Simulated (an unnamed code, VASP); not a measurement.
# Cross-check of GaAs between VASP and the unnamed code, part 3 of 3

One calculation is typed for both programs; each brings its own data sets. How far apart do they land? The cell is taken from a series of runs on this material, whose earlier steps may have relaxed, scaled, displaced or heated it; both programs get it as it stands.

VASP 6.6.1 and the unnamed code.

So far: The structure; the unnamed code: zone-centre phonons, LDA, pair 1; VASP: zone-centre phonons, LDA, pair 1; Comparison.

## (5) VASP: zone-centre phonons, LDA, pair 2

Level of this step: LDA; plane waves and PAW (Ga_d, As) (VASP).

Second derivatives magnify differences that forces hide, and they need a tight electronic threshold. The cell compared in this pair holds 44.86 Å³, against 43.54 Å³ for the pair before.

Input file INCAR:

```
SYSTEM = GaAs
PREC = Accurate
ENCUT = 500
EDIFF = 1E-08
NELM = 120
ISMEAR = 0
SIGMA = 0.01
LREAL = .FALSE.
ALGO = Normal
GGA = CA
NBANDS = 15
LORBIT = 11
LWAVE = .FALSE.
LCHARG = .FALSE.
ISIF = 2
IBRION = 8
LEPSILON = .TRUE.
LASPH = .TRUE.
GGA_COMPAT = .FALSE.
EFERMI = MIDGAP
KPAR = 2
```

Input file POSCAR:

```
GaAs
1.0
    0.0000000000      2.8201169245      2.8201169245
    2.8201169245      0.0000000000      2.8201169245
    2.8201169245      2.8201169245      0.0000000000
Ga As
1 1
Direct
    0.0000000000      0.0000000000      0.0000000000
    0.7500000000      0.7500000000      0.7500000000
```

Input file KPOINTS:

```
Automatic mesh
0
Gamma
12 12 12
0 0 0
```

PAW data sets: Ga_d and As (LDA family, release 64).

Command:

```console
$ mpirun -np 2 vasp_std
```

Numbers of over 12 decimals in the logs are rounded to 6 here.

The program printed:

```text
[... set-up lines as in an earlier step ...]
 entering main loop
       N       E                     dE             d eps       ncg     rms          rms(c)
DAV:   1     0.824725775475E+02    0.82473E+02   -0.88976E+03  2184   0.161E+03
DAV:   2    -0.312911098171E+01   -0.85602E+02   -0.81832E+02  2447   0.317E+02
DAV:   3    -0.975639512954E+01   -0.66273E+01   -0.66017E+01  2615   0.698E+01
DAV:   4    -0.986574453182E+01   -0.10935E+00   -0.10931E+00  2583   0.993E+00
[...]
DAV:  11    -0.963977109148E+01   -0.48340E-05   -0.65880E-06  2552   0.405E-02    0.225E-03
DAV:  12    -0.963977098428E+01    0.10720E-06   -0.45567E-07  3122   0.974E-03    0.185E-03
DAV:  13    -0.963977098503E+01   -0.74579E-09   -0.69674E-08  2679   0.206E-03
   1 F= -.96397710E+01 E0= -.96397710E+01  d E =-.132318-166
 Linear response reoptimize wavefunctions to high precision
DAV:   1    -0.963977098530E+01   -0.26557E-09   -0.11549E-09  2163   0.285E-04
DAV:   2    -0.963977098527E+01    0.25466E-10   -0.10202E-10  1570   0.105E-04
 Linear response G [H, r] |phi>, progress :
  Direction:   1
[...]
RMM:  14    -0.165582518840E+00    0.40345E-08   -0.52763E-08 17664   0.385E-05    0.249E-07
 first order change of Fermi-energy   0.10354E+01
 force on displaced ion       1 direction 1 :  -9.267   0.000   0.000
 Born effective charge ion    1 direction 1 :   2.087   0.000   0.000
 Linear response progress:
  Degree of freedom:   2/  2
       N       E                     dE             d eps       ncg     rms          rms(c)
RMM:   1    -0.451825653195E-01   -0.45183E-01    0.61180E-02 18763   0.151E+00
RMM:   2    -0.444351889552E-01    0.74738E-03   -0.42303E-03 15003   0.397E-01    0.817E-02
RMM:   3    -0.443848508367E-01    0.50338E-04   -0.40773E-04 16837   0.128E-01    0.449E-02
RMM:   4    -0.445340380249E-01   -0.14919E-03   -0.86749E-05 16632   0.561E-02    0.400E-03
[...]
RMM:   9    -0.445214475788E-01    0.89411E-07   -0.34194E-09 17636   0.252E-04    0.148E-05
RMM:  10    -0.445213724147E-01    0.75164E-07   -0.11274E-09 16775   0.968E-05    0.456E-06
RMM:  11    -0.445213695788E-01    0.28358E-08    0.44640E-10 16906   0.381E-05    0.161E-06
 first order change of Fermi-energy  -0.10351E+01
 force on displaced ion       2 direction 1 :  -9.259   0.000   0.000
 Born effective charge ion    2 direction 1 :  -2.171   0.000   0.000
 Born effective charges drift removed
 Linear response finished
```

OUTCAR, selected parts (step 5):

```text
  Total       -0.3121741     -0.3121741     -0.3121741      0.0000000      0.0000000     -0.0000000
  in kB      -11.1500336    -11.1500336    -11.1500336      0.0000000      0.0000000     -0.0000000
  external PRESSURE =     -11.1500336 kB  Pullay stress =       0.0000000 kB

 POSITION                                       TOTAL-FORCE (eV/Angst)
 -----------------------------------------------------------------------------------
      0.00000      0.00000      0.00000         0.000000      0.000000      0.000000
      4.23018      4.23018      4.23018        -0.000000     -0.000000     -0.000000
 -----------------------------------------------------------------------------------
    total drift:                                0.000000      0.000000      0.000000

 MACROSCOPIC STATIC DIELECTRIC TENSOR (including local field effects in DFT)
 ------------------------------------------------------
          24.498589     0.000000    -0.000000
           0.000000    24.498589     0.000000
          -0.000000     0.000000    24.498589
 ------------------------------------------------------

 MACROSCOPIC STATIC DIELECTRIC TENSOR IONIC CONTRIBUTION
 ------------------------------------------------------
           1.983940     0.000000    -0.000000
           0.000000     1.983940    -0.000000
          -0.000000    -0.000000     1.983940
 ------------------------------------------------------

[... 1 part as in an earlier step ...]

[... 1 further part left out ...]
```

## (6) the unnamed code: zone-centre phonons, LDA, pair 2

The same cell, functional (in two slightly different forms) and mesh now go to the unnamed code, which takes its cutoff from its data sets.

The cell is taken from a series of runs on this material, whose earlier steps may have relaxed, scaled, displaced or heated it; both programs get it as it stands.

Input file input.yaml:

```yaml
crystal:
  lattice:
    - [0.0, 2.8201169245, 2.8201169245]
    - [2.8201169245, 0.0, 2.8201169245]
    - [2.8201169245, 2.8201169245, 0.0]
  atoms:
    - { symbol: Ga, position: [0.0, 0.0, 0.0] }
    - { symbol: As, position: [0.75, 0.75, 0.75] }
kpoints:
  mp_grid: { grid: [12, 12, 12] }
hamiltonian:
  xc: lda
  pseudopotentials: { kind: paw, paw: { folder: soft_1 }, xc_functional: pbe }
scf:
  occupations: { method: fixed }
output:
  eigenvalues: true
phonons:
  method: dfpt
  dielectric: true
  rigid_motions: translations
```

Command:

```console
$ dft run input.yaml --threads 4 --pin off --max-ram 10240MiB --backend cpu --events-out ev --progress --plain --runs-dir out
```

The program printed:

```text
[...]
Crystal: 2 atoms, lattice volume = 44.857 Å³
Basis set: ecut = 420 eV, 893 PW (Γ), exchange–correlation on 54×54×54 points (8 copies of the dense FFT grid, shifted against one another)
Bands: 18, of which v1, the nominal top of the filled ones, is band 14 counted from 1 (13 counted from 0)
Symmetry: 24 space group operations
k-points: 280 of 1728 (irreducible under 4 space group operations, time reversal used)
[...]
optical modes at Γ + LO–TO along q̂ = [1.0000, 0.0000, 0.0000]:
      ω (cm⁻¹)  modes    IR ((D/Å)²/amu)
[...]
optical modes at Γ + LO–TO along q̂ = [0.0000, 1.0000, 0.0000]:
      ω (cm⁻¹)  modes    IR ((D/Å)²/amu)
        262.33      2             5.6279
        279.16      1             2.8140
  optical modes at Γ + LO–TO along q̂ = [0.0000, 0.0000, 1.0000]:
      ω (cm⁻¹)  modes    IR ((D/Å)²/amu)
        262.33      2             5.6279
        279.16      1             2.8140
[key lines of the parts left out:]
SCF converged after 9 iterations
Free energy (F): -8481.303152 eV
Fermi energy:    7.705516 eV
```

Wall time 61 s (4 threads of Arm Neoverse V1, shared host); peak memory 1.2 GiB.

## (7) Differences

What differs besides the data sets and the points named for the pairs above, as far as they apply: the data sets hold 28 valence electrons in the unnamed code (on its PAW soft_1 files) and 18 in VASP. Total energies have different zeros and are not compared.

The two programs side by side:

| quantity | unnamed code | VASP | difference |
| --- | --- | --- | --- |
| ε∞ xx | 14.68 | 24.50 | -40.06 % |
| ε∞ yy | 14.68 | 24.50 | -40.06 % |
| ε∞ zz | 14.68 | 24.50 | -40.06 % |
| Born charge of Ga1 (mean of the diagonal) (e) | 2.10 | 2.13 | -0.04 |
| Born charge of As2 (mean of the diagonal) (e) | -2.10 | -2.13 | +0.04 |
| optical mode 1 to 3 (cm⁻¹) | 262.3 | 264.1 | -0.67 % |

Modes are paired by rising frequency, not by their patterns, so a pair may set unlike modes beside each other; they are those without the splitting of longitudinal modes.

## (8) Results

- difference in ε∞ xx (zone-centre phonons, LDA, pair 1): -15 %
- difference in ε∞ xx (zone-centre phonons, LDA, pair 2): -40 %

What this shows: The difference in ε∞ xx is -40 % (zone-centre phonons, LDA, pair 2), beyond the 5 % picked in this series as the mark of a large difference. The data sets hold unlike numbers of valence electrons (28 in the unnamed code and 18 in VASP), so part of the differences comes from the potentials. What causes the difference of the zone-centre phonons, LDA, pair 1 pair stays open here. What causes the difference of the zone-centre phonons, LDA, pair 2 pair stays open here. Such differences can come from data sets, numerical settings and the points named under the comparisons, not from the functional's error against experiment.

## A fault in the set-up: too coarse a k mesh for the dielectric tensor

The dielectric tensor of VASP's phonon run in step 5 comes from a 12×12×12 mesh. It converges far more slowly with the k mesh than the energy does, because the transitions with the least energy weigh most and often lie in a small part of the zone. VASP doesn't warn of that, so only denser meshes can show it.

The rerun has a denser mesh (without the modes, to save time). Changes to INCAR:

```diff
-IBRION = 8
-KPAR = 2
```

KPOINTS:

```
Automatic mesh
0
Gamma
48 48 48
0 0 0
```

VASP rounds the bands to 16 for these ranks. The runs of the test:

| run | k mesh | ε∞ xx | Born charge xx of the first Ga (e) | Born charge xx of the first As (e) |
| --- | --- | --- | --- | --- |
| first run | 12×12×12 | 24.499 | 2.134 | -2.134 |
| the same again | 12×12×12 | 24.499 | 2.134 | -2.134 |
| test | 18×18×18 | 17.009 | 2.093 | -2.093 |
| test | 24×24×24 | 15.333 | 2.086 | -2.086 |
| test | 36×36×36 | 14.583 | 2.083 | -2.083 |
| rerun | 48×48×48 | 14.445 | 2.083 | -2.083 |

The last two rows agree within 0.139 in ε∞ and 0.001 e, so these results are converged in this setting to about that. The first run was on 2 MPI ranks of AMD EPYC 9R45 (Zen 5), shared host. The new runs used another build of VASP 6.6.1, and the rerun was on 8 MPI ranks of AMD EPYC (Zen 4) in a virtual machine, shared host.

ε∞ xx goes from 24.499 to 14.445 (-41.0 %), the Born charge xx of the first Ga goes from 2.134 to 2.083 e (-2.4 %) and the Born charge xx of the first As goes from -2.134 to -2.083 e (-2.4 %). These values supersede the first ones. Other numbers and conclusions above still rest on the first settings, and may be off too.

Beside the unnamed code, whose run is unchanged and keeps its own mesh (differences are the unnamed code less VASP):

| quantity | unnamed code | VASP, first | VASP, rerun | difference, first | difference, rerun |
| --- | --- | --- | --- | --- | --- |
| ε∞ xx | 14.685 | 24.499 | 14.445 | -9.814 | +0.239 |
| mean Born charge of the first Ga (e) | 2.099 | 2.134 | 2.083 | -0.036 | +0.016 |
| mean Born charge of the first As (e) | -2.099 | -2.134 | -2.083 | +0.036 | -0.016 |

The rerun lies closer to the unnamed code in every row, so VASP's set-up was at least part of the first difference there.

[Lines on the potential files, build, host, timing and source positions are cut from VASP's logs without a mark.]

[Logs are printed without paths, hosts, clocks, repeated set-up lines and the standing remarks that a program may print on its own settings, such as how far it seeks lower states.]

[Hosts, paths, dates, database ids (printed as entryN), source tags and the programs' standing remarks are cut or masked in the printed files.]
